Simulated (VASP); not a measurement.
# GaN (Fm-3m) in VASP: G0W0 quasiparticle levels with LDA

Aim: the G0W0 quasiparticle levels of GaN with LDA.

Everything below comes from runs of VASP 6.6.1. Logs are shortened: lines on timing, memory, paths and dates and some standing lists are left out, and cuts for length are marked.

**1. The cell of the first run**

It takes space group Fm-3m (No. 225, cubic). Conventional cell: a = 4.217 Å, b = 4.217 Å, c = 4.217 Å, α = 90.00°, β = 90.00°, γ = 90.00°. Ga (site symmetry m-3m) has 6 N at 2.11 Å within 2.8 Å. Within 2.8 Å of N (site symmetry m-3m) lie 6 Ga at 2.11 Å.

**2. G0W0 quasiparticle levels, LDA**

File POSCAR:

```
GaN
1.0
    0.0000000000      2.1085152350      2.1085152350
    2.1085152350      0.0000000000      2.1085152350
    2.1085152350      2.1085152350      0.0000000000
Ga N
1 1
Direct
    0.0000000000      0.0000000000      0.0000000000
    0.5000000000      0.5000000000      0.5000000000
```

File INCAR.step1:

```
SYSTEM = GaN
PREC     = Accurate       ! precision mode
ENCUT    = 500            ! plane-wave cutoff, eV
EDIFF    = 1E-8           ! SCF threshold, eV
ISMEAR   = 0              ! smearing method
SIGMA    = 0.01           ! smearing width, eV
LREAL    = .False.        ! projectors in reciprocal space
LASPH    = .True.         ! aspherical terms in the spheres
NELM     = 80             ! most SCF steps
ALGO     = Normal         ! electronic algorithm
LWAVE    = .True.         ! write WAVECAR
LCHARG   = .False.        ! write CHGCAR
```

File INCAR.step2:

```
SYSTEM = GaN
PREC     = Accurate       ! precision mode
ENCUT    = 500            ! plane-wave cutoff, eV
EDIFF    = 1E-8           ! SCF threshold, eV
ISMEAR   = 0              ! smearing method
SIGMA    = 0.01           ! smearing width, eV
LREAL    = .False.        ! projectors in reciprocal space
LASPH    = .True.         ! aspherical terms in the spheres
NELM     = 1              ! most SCF steps
ALGO     = Exact          ! electronic algorithm
LWAVE    = .True.         ! write WAVECAR
LCHARG   = .False.        ! write CHGCAR
NBANDS   = 129            ! bands
LOPTICS  = .True.         ! frequency-dependent dielectric function
ISTART   = 1
```

File INCAR.step3:

```
SYSTEM = GaN
PREC     = Accurate       ! precision mode
ENCUT    = 500            ! plane-wave cutoff, eV
EDIFF    = 1E-8           ! SCF threshold, eV
ISMEAR   = 0              ! smearing method
SIGMA    = 0.01           ! smearing width, eV
LREAL    = .False.        ! projectors in reciprocal space
LASPH    = .True.         ! aspherical terms in the spheres
ALGO     = EVGW0          ! electronic algorithm
LWAVE    = .False.        ! write WAVECAR
LCHARG   = .False.        ! write CHGCAR
NELMGW   = 1            
NBANDS   = 129            ! bands
ENCUTGW  = 150.0          ! cutoff of the response function
NOMEGA   = 48             ! frequency points
PRECFOCK = Fast         
ISTART   = 1            
NBANDSGW = 17
```

File KPOINTS:

```
regular mesh
0
Gamma
  4 4 4
  0 0 0
```

Potentials or basis: VASP PAW LDA potentials, release 64 (Ga_d_GW, N_GW).

The run is started by

```bash
> cat potpaw_LDA.64/Ga_d_GW/POTCAR potpaw_LDA.64/N_GW/POTCAR > POTCAR
> cp INCAR.step1 INCAR
> mpirun -np 1 vasp_std > vasp.out
> cp INCAR.step2 INCAR
> mpirun -np 1 vasp_std > vasp.out
> cp INCAR.step3 INCAR
> mpirun -np 1 vasp_std > vasp.out
```

OUTCAR:

```text
SYSTEM = GaN
   PREC = Accurate
   ENCUT = 500
   EDIFF = 1E-8
   ISMEAR = 0
   LREAL = .False.
   LASPH = .True.
   NELMGW = 1
   ENCUTGW = 150.0
   PRECFOCK = Fast
   ISTART = 1

 ion  position               nearest neighbor table
   1  0.000  0.000  0.000-   2 2.11   2 2.11   2 2.11   2 2.11   2 2.11   2 2.11
   2  0.500  0.500  0.500-   1 2.11   1 2.11   1 2.11   1 2.11   1 2.11   1 2.11

  LATTYP: Found a face centered cubic cell.
 ALAT       =     4.2170304700

  Lattice vectors:

 A1 = (   0.0000000000,   2.1085152350,   2.1085152350)
 A2 = (   2.1085152350,   0.0000000000,   2.1085152350)
 A3 = (   2.1085152350,   2.1085152350,   0.0000000000)

Analysis of symmetry for initial positions (statically):
=====================================================================
 Subroutine PRICEL returns:
 Original cell was already a primitive cell.

 Routine SETGRP: Setting up the symmetry group for a
 face centered cubic supercell.

 Subroutine GETGRP returns: Found 48 space group operations
 (whereof 48 operations were pure point group operations)
 out of a pool of 48 trial point group operations.

The static configuration has the point symmetry O_h .

Analysis of symmetry for dynamics (positions and initial velocities):
=====================================================================
 Subroutine PRICEL returns:
 Original cell was already a primitive cell.

 Routine SETGRP: Setting up the symmetry group for a
 face centered cubic supercell.

 Subroutine GETGRP returns: Found 48 space group operations
 (whereof 48 operations were pure point group operations)
 out of a pool of 48 trial point group operations.

The dynamic configuration has the point symmetry O_h .

 Subroutine INISYM returns: Found 48 space group operations
 (whereof 48 operations are pure point group operations),
 and found     1 'primitive' translations

----------------------------------------------------------------------------------------

                                     Primitive cell

  volume of cell :      18.7482

  direct lattice vectors                    reciprocal lattice vectors
     0.000000000  2.108515235  2.108515235    -0.237133691  0.237133691  0.237133691
     2.108515235  0.000000000  2.108515235     0.237133691 -0.237133691  0.237133691
     2.108515235  2.108515235  0.000000000     0.237133691  0.237133691 -0.237133691

  length of vectors
     2.981890842  2.981890842  2.981890842     0.410727601  0.410727601  0.410727601

  position of ions in fractional coordinates (direct lattice)
     0.000000000  0.000000000  0.000000000
     0.500000000  0.500000000  0.500000000

  ion indices of the primitive-cell ions
   primitive index   ion index
                 1           1
                 2           2

----------------------------------------------------------------------------------------

 KPOINTS: regular mesh

Automatic generation of k-mesh.
 Grid dimensions read from file:
 generate k-points for:    4    4    4

 Generating k-lattice:

  Cartesian coordinates                     Fractional coordinates (reciprocal lattice)
    -0.059283423  0.059283423  0.059283423     0.250000000  0.000000000  0.000000000
     0.059283423 -0.059283423  0.059283423     0.000000000  0.250000000  0.000000000
     0.059283423  0.059283423 -0.059283423     0.000000000  0.000000000  0.250000000

  Length of vectors
     0.102681900  0.102681900  0.102681900

  Shift w.r.t. Gamma in fractional coordinates (k-lattice)
     0.000000000  0.000000000  0.000000000

 Subroutine IBZKPT returns following result:
 ===========================================

 Found      8 irreducible k-points:

 Following reciprocal coordinates:
            Coordinates               Weight
  0.000000  0.000000  0.000000      1.000000
  0.250000  0.000000  0.000000      8.000000
  0.500000  0.000000  0.000000      4.000000
  0.250000  0.250000  0.000000      6.000000
  0.500000  0.250000  0.000000     24.000000
 -0.250000  0.250000  0.000000     12.000000
  0.500000  0.500000  0.000000      3.000000
 -0.250000  0.500000  0.250000      6.000000
   k-points           NKPTS =      8   k-points in BZ     NKDIM =     64   number of bands    NBANDS=    129
   number of dos      NEDOS =    301   number of ions     NIONS =      2
   total plane-waves  NPLWV =  13824
   dimension x,y,z NGX =    24 NGY =   24 NGZ =   24
   dimension x,y,z NGXF=    48 NGYF=   48 NGZF=   48
   ions per type =               1   1
   NGX,Y,Z   is equivalent  to a cutoff of  13.38, 13.38, 13.38 a.u.
   NGXF,Y,Z  is equivalent  to a cutoff of  26.76, 26.76, 26.76 a.u.
 SYSTEM =  GaN
   PREC   = accura    normal or accurate (medium, high low for compatibility)
   ISTART =      1    job   : 0-new  1-cont  2-samecut
   ICHARG =      0    charge: 1-file 2-atom 10-const
   ISPIN  =      1    spin polarized calculation?
   LNONCOLLINEAR =      F non collinear calculations
   LSORBIT =      F    spin-orbit coupling
   LASPH  =      T    aspherical Exc in radial PAW
   ENCUT  =  500.0 eV  36.75 Ry    6.06 a.u.   5.44  5.44  5.44*2*pi/ulx,y,z
   NELM   =     60;   NELMIN=  2; NELMDL=  0     # of ELM steps
   EDIFF  = 0.1E-07   stopping-criterion for ELM
   LREAL  =      F    real-space projection
   EDIFFG = 0.1E-06   stopping-criterion for IOM
   NSW    =      0    number of steps for IOM
   IBRION =     -1    ionic relax: 0-MD 1-quasi-New 2-CG
   NFREE  =      0    steps in history (QN), initial steepest desc. (CG)
   ISIF   =      0    stress and relaxation
   ISYM   =      3    0-nonsym 1-usesym 2-fastsym
   POTIM  = 0.5000    time-step for ionic-motion
   TEBEG  =    0.0;   TEEND  =   0.0 temperature during run
   PSTRESS=    0.0 pullay stress
   NELECT =      18.0000    total number of electrons
   NUPDOWN=      -1.0000    fix difference up-down
   EMIN   =  10.00;   EMAX   =-10.00  energy-range for DOS
   EFERMI =   0.00;   METHOD = LEGACY
   ISMEAR =     0;   SIGMA  =   0.01  broadening in eV -4-tet -1-fermi 0-gaus
   EFERMI_NEDOS =   21; number of points for ismear=-14 and -15
   IALGO  =     38    algorithm
   IMIX   =      4    mixing-type and parameters
     AMIX     =   0.40;   BMIX     =  1.00
     AMIX_MAG =   1.60;   BMIX_MAG =  1.00
  volume/ion in A,a.u.               =       9.37        63.26
  Fermi-wavevector in a.u.,A,eV,Ry     =   1.615024  3.051952 35.488101  2.608302
  Thomas-Fermi vector in A             =   2.709838
   LORBIT       =      0    0 simple, 1 ext, 2 COOP (PROOUT), +10 PAW based schemes
   GGA     = CA    functional components
   LHFCALC =     T    Hartree Fock is set to
   PRECFOCK=fast      Normal, Fast or Accurate (Low or Medium for compatibility)
   ENCUT4O =  -1.0   cutoff for four orbital integrals eV
   NKREDX  =     1    reduce k-point grid by
   NKREDY  =     1    reduce k-point grid by
   NKREDZ  =     1    reduce k-point grid by
   AEXX    =    1.0000 exact exchange contribution
   HFSCREEN=    0.0000 screening length (either q_TF or 0.3 A-1)
   HFSCREENC=   0.0000 screening length for correlation (either q_TF or 0.3 A-1)
   ENCUTFOCK=  -1.0 apply spherical cutoff to Coloumb kernel
   IVDW    =     0    specifies the selected vdW correction
   LEPSILON=     F    determine dielectric tensor
   LRPA    =     F    only Hartree local field effects (RPA)
   LRPAFORCE           =     F    calculate RPA forces
   ENCUTGW             = 150.0    cutoff for response function in eV
   ENCUTGWSOFT         = 120.0    soft cutoff for Coulomb kernel in GW response function in eV
   ENCUTLF             =  -1.0    cutoff for local field effects
   NELMGW              =     1    number of iterations in solving QP/BSE equation
   NELMHF              =     1    number of iterations in the inner HF iteration
   NKREDLFX            =     1    NKREDLFY  =   1   NKREDLFZ  =   1
 non-spin polarized calculation
 Gauss-broadening in eV      SIGMA  =   0.01
  energy-cutoff  :      500.00
  volume of cell :       18.75
 maximum number of plane-waves:       531
 NGX is ok and might be reduce to    24
  NGX = 12; NGY = 12; NGZ = 12
   NGX = 11   NGY = 11   NGZ = 11
 maximum number of plane-waves:        84

 QP shifts <psi_nk| G(iteration)W_0 |psi_nk>: iteration 1
 for sc-GW calculations column KS-energies equals QP-energies in previous step
 and V_xc(KS)=  KS-energies - (<T + V_ion + V_H > + <T+V_H+V_ion>^1  + <V_x>^1)

 k-point   1 :       0.0000    0.0000    0.0000
  band No.  KS-energies  QP-energies   sigma(KS)   V_xc(KS)     V^pw_x(r,r')   Z            occupation Imag(sigma)

      1      -9.6906     -10.6009     -15.8430     -14.5559     -24.1874       0.7072       2.0000       1.4193
      2      -6.6885      -9.2748     -25.3393     -21.8099     -34.9189       0.7328       2.0000       0.2194
      3      -6.6885      -9.2748     -25.3393     -21.8099     -34.9189       0.7328       2.0000       0.2194
      4      -6.6885      -9.2748     -25.3393     -21.8099     -34.9189       0.7328       2.0000       0.2194
      5      -6.5873      -9.2261     -25.6093     -22.0059     -35.4103       0.7323       2.0000       0.2669
      6      -6.5873      -9.2261     -25.6093     -22.0059     -35.4103       0.7323       2.0000       0.2669
[... 9 lines left out ...]
     16      23.1315      24.1313     -12.0766     -13.3847      -4.5569       0.7643       0.0000      -0.5466
     17      23.5301      23.9817      -9.2147      -9.7880      -2.5508       0.7877       0.0000      -0.3339

 k-point   2 :       0.2500    0.0000    0.0000
  band No.  KS-energies  QP-energies   sigma(KS)   V_xc(KS)     V^pw_x(r,r')   Z            occupation Imag(sigma)

      1      -8.5008      -9.4071     -16.2209     -14.9300     -24.3365       0.7021       2.0000       1.2697
      2      -6.7289      -9.3145     -25.3339     -21.7980     -35.0467       0.7313       2.0000       0.2655
      3      -6.7289      -9.3145     -25.3339     -21.7980     -35.0467       0.7313       2.0000       0.2655
      4      -6.7222      -9.2714     -25.1184     -21.6373     -34.6558       0.7323       2.0000       0.2404
      5      -6.5572      -9.1759     -25.5531     -21.9845     -35.2284       0.7338       2.0000       0.2354
      6      -6.5572      -9.1759     -25.5531     -21.9845     -35.2284       0.7338       2.0000       0.2354
[... 9 lines left out ...]
     16      25.1938      25.9204     -11.9657     -12.8804      -5.5522       0.7944       0.0000      -0.4355
     17      32.1466      32.9155     -10.6477     -11.6045      -3.2319       0.8036       0.0000      -0.9760

 k-point   3 :       0.5000    0.0000    0.0000
  band No.  KS-energies  QP-energies   sigma(KS)   V_xc(KS)     V^pw_x(r,r')   Z            occupation Imag(sigma)
[... 85 lines left out ...]
      1      -8.2648     -10.1481     -21.9277     -19.2497     -31.3520       0.7032       2.0000       0.6567
      2      -6.8735      -9.4154     -25.0083     -21.5319     -34.5272       0.7312       2.0000       0.2279
      3      -6.4735      -9.1213     -25.7410     -22.1249     -35.5690       0.7322       2.0000       0.2655
      4      -6.3999      -9.0191     -25.7016     -22.1348     -35.3437       0.7343       2.0000       0.2156
      5      -6.3999      -9.0191     -25.7016     -22.1348     -35.3437       0.7343       2.0000       0.2156
      6      -3.3303      -4.9533     -21.8580     -19.6756     -30.0208       0.7437       2.0000       0.5847
[... 9 lines left out ...]
     16      34.8558      36.0918     -13.5918     -15.0768      -6.6107       0.8323       0.0000      -1.2008
     17      36.7943      37.7991     -10.1696     -11.4078      -2.7111       0.8115       0.0000      -1.0683

 k-point   8 :      -0.2500    0.5000    0.2500
  band No.  KS-energies  QP-energies   sigma(KS)   V_xc(KS)     V^pw_x(r,r')   Z            occupation Imag(sigma)

      1      -7.9359      -9.9040     -22.3398     -19.5682     -31.7700       0.7101       2.0000       0.6138
      2      -6.6806      -9.2430     -25.2090     -21.7129     -34.7599       0.7329       2.0000       0.2306
      3      -6.6806      -9.2430     -25.2090     -21.7129     -34.7599       0.7329       2.0000       0.2306
      4      -6.6596      -9.2473     -25.4058     -21.8636     -35.2012       0.7305       2.0000       0.2915
      5      -6.3998      -9.0210     -25.7032     -22.1350     -35.3457       0.7346       2.0000       0.2154
      6      -3.5365      -5.1117     -21.6502     -19.5154     -29.8414       0.7379       2.0000       0.6136
[... 9 lines left out ...]
     16      34.7766      35.9473     -13.3983     -14.8060      -5.9374       0.8316       0.0000      -1.4454
     17      37.1124      38.4049     -13.2384     -14.8254      -4.6706       0.8145       0.0000      -1.8591
```

Wall time 36 s (1 thread of Intel Xeon 6975P-C (Granite Rapids), shared host); peak memory 0.21 GiB.

What came out:

- Quasiparticle gap: 1.61 eV
- Least direct quasiparticle gap: 3.80 eV
- Band gap of the starting levels on the mesh: 0.54 eV
- Least direct gap of the starting levels on the mesh: 2.88 eV

Caveat: the k points lie up to 0.65 Å⁻¹ apart; screening cutoff and mesh are small and nothing is extrapolated, so the quasiparticle values aren't converged.

Checking the settings:

The output of the VASP run above holds a warning:

```
Automatic setting of frequency mesh for GW failed. Frequency mesh
properly not suitable for determining QP energies. Consider
increasing number of kpoints.
```

The frequency grid, with NOMEGA = 48 and OMEGAMAX left to VASP, is too coarse for a Kohn–Sham gap of 0.54 eV. The warning speaks of k-points, but it appears when OMEGAMAX/NOMEGA is more than about half the Kohn–Sham gap, and a denser frequency grid ends it on the same k mesh.

The run was repeated with these lines in the INCAR, all else as before:

```
NOMEGA = 128
OMEGAMAX = 30
```

The warning no longer appears. A third run, with NOMEGA = 224, tests whether that is enough.

|  | first run | second run | third run |
| --- | --- | --- | --- |
| quasiparticle gap (eV) | 1.61 | 1.61 | 1.61 |
| least direct quasiparticle gap (eV) | 3.80 | 3.76 | 3.76 |

Here the coarse grid did no harm to the gap, which could only be known by checking. The k mesh, the bands and the response cutoff are unchanged, so this says nothing about their convergence.

All runs used VASP 6.6.1, the later ones in a build with local bug fixes that don't change this comparison. The second took 36 s on one core of an Intel Xeon 6975P-C, on a shared host.
